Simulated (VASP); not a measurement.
Input of a VASP 6.6.1 run:

Contents of INCAR:

```
ALGO     = Normal         # electronic algorithm
EDIFF    = 1E-6           # SCF threshold, eV
EDIFFG   = -0.025         # ionic threshold
ENCUT    = 600            # plane-wave cutoff, eV
GGA      = PE             # functional
IBRION   = 2              # ionic algorithm
ISIF     = 3              # what is computed and relaxed
ISMEAR   = 0              # smearing method
LASPH    = True           # aspherical terms in the spheres
LCHARG   = False          # write CHGCAR
LREAL    = False          # projectors in reciprocal space
LWAVE    = False          # write WAVECAR
NELM     = 100            # most SCF steps
NSW      = 80             # ionic steps
PREC     = Accurate       # precision mode
SIGMA    = 0.2            # smearing width, eV
```

File KPOINTS:

```
k-points
0
Gamma
  4 4 4
```

Contents of POSCAR:

```
Si7P
1.0
    5.4098123223      0.0509844443      0.0097910814
    0.0509844443      5.2998092237     -0.0448175360
    0.0097910814     -0.0448175360      5.3704376823
Si P
7 1
Direct
    0.0061730099      0.4927202431      0.5067310410
    0.7288692951      0.7576172491      0.2618475655
    0.5070275347     -0.0016293149      0.5144028955
    0.7415124871      0.2508051016      0.7502484275
    0.5023044719      0.5036186355     -0.0031919124
    0.2499877078      0.7491609723      0.7414207098
    0.2712588244      0.2480897598      0.2358067414
   -0.0071333309     -0.0003826465     -0.0072654683
```

Potentials or basis: VASP PAW PBE potentials, release 64 (Si, P).

Run with:

```sh
$ cat potpaw_PBE.64/Si/POTCAR potpaw_PBE.64/P/POTCAR > POTCAR
$ mpirun -np 1 vasp_std > vasp.out
```

(1) Estimate the relaxed volume.

(2) Estimate the space group after relaxing (to 0.1 Å).

(3) Predict the relaxed cell.

Answers

(1) 19.92 Å³/atom.

(2) P-43m (No. 215).

(3) a = 5.415 Å, b = 5.425 Å, c = 5.425 Å, α = 90.00°, β = 90.00°, γ = 90.13°.

Caveat: the highest band isn't always empty, so the run may have too few bands.

Run time: the PBE cell relaxation behind this (8 atoms in its input) took 19 min on one MPI rank of Intel Xeon Platinum 8488C (Sapphire Rapids). The host was shared, so the time is rough.

Follow-up:

The output of the VASP run above holds a warning:

```
Your highest band is occupied at some k-points! Unless you are
performing a calculation for an insulator or semiconductor, without
unoccupied bands, you have included TOO FEW BANDS!! Please increase
the parameter NBANDS in file INCAR to ensure that the highest band
is unoccupied at all k-points. It is always recommended to include
a few unoccupied bands to accelerate the convergence of
molecular-dynamics runs (even for insulators or semiconductors),
since the presence of unoccupied bands improves wavefunction
prediction and helps to suppress 'band-crossings'.
```

With 21 bands the highest one wasn't always empty. A run without an empty band can't tell whether further states should be occupied, and if they should, its results are off.

The run was repeated with this line in the INCAR, and nothing else changed:

```
NBANDS = 30
```

The warning no longer appears.

|  | first run | second run |
| --- | --- | --- |
| relaxed volume per atom (Å³) | 19.92 | 19.91 |
| relaxed length of the first cell vector (Å) | 5.415 | 5.421 |
| relaxed length of the second cell vector (Å) | 5.425 | 5.421 |
| relaxed length of the third cell vector (Å) | 5.425 | 5.421 |

Here the values hardly move, which could only be known by checking.

Both runs used VASP 6.6.1, the later one in a build with local bug fixes. The second took 13 min on one core of an Intel Xeon 6975P-C, on a shared host.
